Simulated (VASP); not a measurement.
# TaN (Fm-3m) in VASP: a series of runs, part 2 of 2

VASP 6.6.1. Earlier steps stand in the parts before.

## Step 3: Vibrations by perturbation theory, PBE (phonons at volume x 1.02)

The input, INCAR:

```
PREC = Accurate
ENCUT = 520
EDIFF = 1E-8
ISMEAR = -1
SIGMA = 0.15
LREAL = False
LASPH = True
NELM = 60
ALGO = Normal
ISIF = 2
LWAVE = False
LCHARG = False
GGA = PE
NBANDS = 15
IBRION = 8
NSW = 1
```

The input, KPOINTS:

```
regular mesh
0
Gamma
  16 16 16
```

The input, POSCAR:

```
TaN
1.0
    0.0000000000      2.2238343642      2.2238343642
    2.2238343642      0.0000000000      2.2238343642
    2.2238343642      2.2238343642      0.0000000000
Ta N
1 1
Direct
    0.5000000000      0.5000000000      0.5000000000
    0.0000000000      0.0000000000      0.0000000000
```

Potentials or basis: VASP PAW PBE potentials, release 64 (Ta_pv, N).

Command:

```bash
$ cat potpaw_PBE.64/Ta_pv/POTCAR potpaw_PBE.64/N/POTCAR > POTCAR
$ mpirun -np 1 vasp_std > vasp.out
```

OUTCAR:

```text
PREC = Accurate
   ENCUT = 520
   EDIFF = 1E-8
   ISMEAR = -1
   LREAL = False
   LASPH = True
   NELM = 60
   ISIF = 2
   GGA = PE
   IBRION = 8
   NSW = 1

 ion  position               nearest neighbor table
   1  0.500  0.500  0.500-   2 2.22   2 2.22   2 2.22   2 2.22   2 2.22   2 2.22
   2  0.000  0.000  0.000-   1 2.22   1 2.22   1 2.22   1 2.22   1 2.22   1 2.22

  LATTYP: Found a face centered cubic cell.
 ALAT       =     4.4476687284

  Lattice vectors:

[... 686 lines left out ...]
               1X          1Y          1Z          2X          2Y          2Z
  1X    -6.077235    0.000000    0.000000    6.077235    0.000000    0.000000
  1Y     0.000000   -6.077235    0.000000    0.000000    6.077235    0.000000
  1Z     0.000000    0.000000   -6.077235    0.000000    0.000000    6.077235
  2X     6.089362    0.000000    0.000000   -6.089362    0.000000    0.000000
  2Y     0.000000    6.089362    0.000000    0.000000   -6.089362    0.000000
  2Z     0.000000    0.000000    6.089362    0.000000    0.000000   -6.089362

 Eigenvectors and eigenvalues of the dynamical matrix
 ----------------------------------------------------

   1 f  =   10.700638 THz    67.234091 2PiTHz  356.934860 cm-1    44.254263 meV
             X         Y         Z           dx          dy          dz
      2.223834  2.223834  2.223834     0.000000    0.000000   -0.267743
      0.000000  0.000000  0.000000     0.000000    0.000000    0.963490
[... 21 lines left out ...]
   6 f/i=    0.002751 THz     0.017287 2PiTHz    0.091776 cm-1     0.011379 meV
             X         Y         Z           dx          dy          dz
      2.223834  2.223834  2.223834     0.963455   -0.008211   -0.001215
      0.000000  0.000000  0.000000     0.267733   -0.002282   -0.000337

--------------------------------------------------------------------------------------------------------

 ELASTIC MODULI CONTR FROM IONIC RELAXATION (kBar)
 Direction    XX          YY          ZZ          XY          YZ          ZX
 --------------------------------------------------------------------------------
 XX           0.0000      0.0000      0.0000      0.0000      0.0000      0.0000
 YY           0.0000      0.0000      0.0000      0.0000      0.0000      0.0000
 ZZ           0.0000      0.0000      0.0000      0.0000      0.0000      0.0000
 XY           0.0000      0.0000      0.0000      0.0000      0.0000      0.0000
 YZ           0.0000      0.0000      0.0000      0.0000      0.0000      0.0000
 ZX           0.0000      0.0000      0.0000      0.0000      0.0000      0.0000
 --------------------------------------------------------------------------------
```

stdout:

```text
POSCAR found type information on POSCAR TaN
 POSCAR found :  2 types and       2 ions
 scaLAPACK will be used
 LDA part: xc-table for (Slater+PW92), standard interpolation
 POSCAR, INCAR and KPOINTS ok, starting setup
 FFT: planning ... GRIDC
 FFT: planning ... GRID_SOFT
 FFT: planning ... GRID
 WAVECAR not read
 entering main loop
 Linear response reoptimize wavefunctions to high precision
 Linear response DOF=           2
 Linear response progress:
 first order change of Fermi-energy   0.37565E-03
 force on displaced ion       1 direction 1 :  -6.077   0.000   0.000
 Linear response progress:
 first order change of Fermi-energy  -0.68094E-04
 force on displaced ion       2 direction 1 :  -6.089   0.000   0.000
 Linear response finished
```

Run time: 2.2 min. Hardware: 1 thread of Intel Xeon 6975P-C (Granite Rapids), shared host; peak memory 0.38 GiB.

Results:

```
Highest phonon frequency at Γ, LO-TO splitting left out : 357 cm⁻¹
```

Phonon frequencies in cm⁻¹ (negative: imaginary):
```tsv
q point	frequencies
(0.000, 0.000, 0.000)	0 0 0 357 357 357
```

Caveat: the cell differs from its parent crystal (phonons at volume x 1.02); the cell wasn't relaxed at this level first, which shifts response properties; spin-orbit coupling is left out, which moves the levels of the heavy elements.

## Step 4: Elastic constants, PBE

This run uses another cell than the first one, of 9.88 Å³/atom, 0.916 times its volume.

The input, INCAR:

```
PREC     = Accurate       # precision mode
ENCUT    = 600            # plane-wave cutoff, eV
EDIFF    = 1E-8           # SCF threshold, eV
ISMEAR   = -1             # smearing method
SIGMA    = 0.15           # smearing width, eV
LREAL    = False          # projectors in reciprocal space
LASPH    = True           # aspherical terms in the spheres
NELM     = 100            # most SCF steps
ALGO     = Normal         # electronic algorithm
ISIF     = 3              # what is computed and relaxed
LWAVE    = False          # write WAVECAR
LCHARG   = False          # write CHGCAR
GGA      = PE             # functional
IBRION   = 6              # ionic algorithm
NFREE    = 2            
POTIM    = 0.015          # step
NSW      = 1              # ionic steps
```

The input, KPOINTS:

```
Automatic mesh
0
Gamma
  16 16 16
```

The input, POSCAR:

```
TaN
1.0
    0.0000000000      2.1454940075      2.1454940075
    2.1454940075      0.0000000000      2.1454940075
    2.1454940075      2.1454940075      0.0000000000
Ta N
1 1
Direct
    0.5000000000      0.5000000000      0.5000000000
    0.0000000000      0.0000000000      0.0000000000
```

Command:

```bash
$ cat potpaw_PBE.64/Ta_pv/POTCAR potpaw_PBE.64/N/POTCAR > POTCAR
$ mpirun -np 1 vasp_std > vasp.out
```

Run time: 9 min. Hardware: 1 thread of Intel Xeon 6975P-C (Granite Rapids), shared host; peak memory 0.66 GiB.

Results (log left out):

```
Elastic constants C11, C12, C44                         : 1053, 198, 64 GPa
Voigt bulk modulus                                      : 483 GPa
Highest phonon frequency at Γ, LO-TO splitting left out : 495 cm⁻¹
```

Phonon frequencies in cm⁻¹ (negative: imaginary):
| q point | frequencies |
| --- | --- |
| (0.000, 0.000, 0.000) | 0 0 0 495 495 495 |

Elastic tensor in Voigt notation (GPa, in the Cartesian axes of the cell as first typed):
```
1053  198  198    0    0    0
 198 1053  198    0    0    0
 198  198 1053    0    0    0
   0    0    0   64    0    0
   0    0    0    0   64    0
   0    0    0    0    0   64
```

Clamped-ion elastic tensor (GPa):
```
1053  198  198    0    0    0
 198 1053  198    0    0    0
 198  198 1053    0    0    0
   0    0    0   64    0    0
   0    0    0    0   64    0
   0    0    0    0    0   64
```

On the elastic constants: the cell is under a pressure of 36.2 GPa, the mean of the first three numbers on OUTCAR's first "in kB" line. By the convention of its IBRION = 6 tables, VASP leaves the pressure out of the nine constants of the upper-left block (C11, C12, …, C33). The slopes of stress against strain, which give the moduli and decide stability, include it. So 36.2 GPa was added to those nine, and the others, such as C44, are unchanged. That makes C11 1053 GPa in place of 1017, and the Voigt bulk modulus 483 GPa in place of 447.

Caveat: the cell is under stress, which shifts elastic constants; spin-orbit coupling is left out, which moves the levels of the heavy elements.

Follow-up:

There is a warning in the output of one of the VASP runs behind these results (TaN, PBE, 16×16×16 mesh):

```
Your highest band is occupied at some k-points! Unless you are
performing a calculation for an insulator or semiconductor, without
unoccupied bands, you have included TOO FEW BANDS!! Please increase
the parameter NBANDS in file INCAR to ensure that the highest band
is unoccupied at all k-points. It is always recommended to include
a few unoccupied bands to accelerate the convergence of
molecular-dynamics runs (even for insulators or semiconductors),
since the presence of unoccupied bands improves wavefunction
prediction and helps to suppress 'band-crossings'.
```

With 12 bands the highest one wasn't always empty. A run without an empty band can't tell whether further states should be occupied, and if they should, its results are off.

The run was repeated with this line in the INCAR, all else as before:

```
NBANDS = 18
```

The warning no longer appears.

|  | first run | second run |
| --- | --- | --- |
| highest mode of the calculated cell (cm⁻¹) | 495 | 495 |

Here the values hardly move, which could only be known by checking.

Both runs used VASP 6.6.1, the later one in a build with local bug fixes. The second took 16 min on one core of an Intel Xeon 6975P-C, on a shared host.
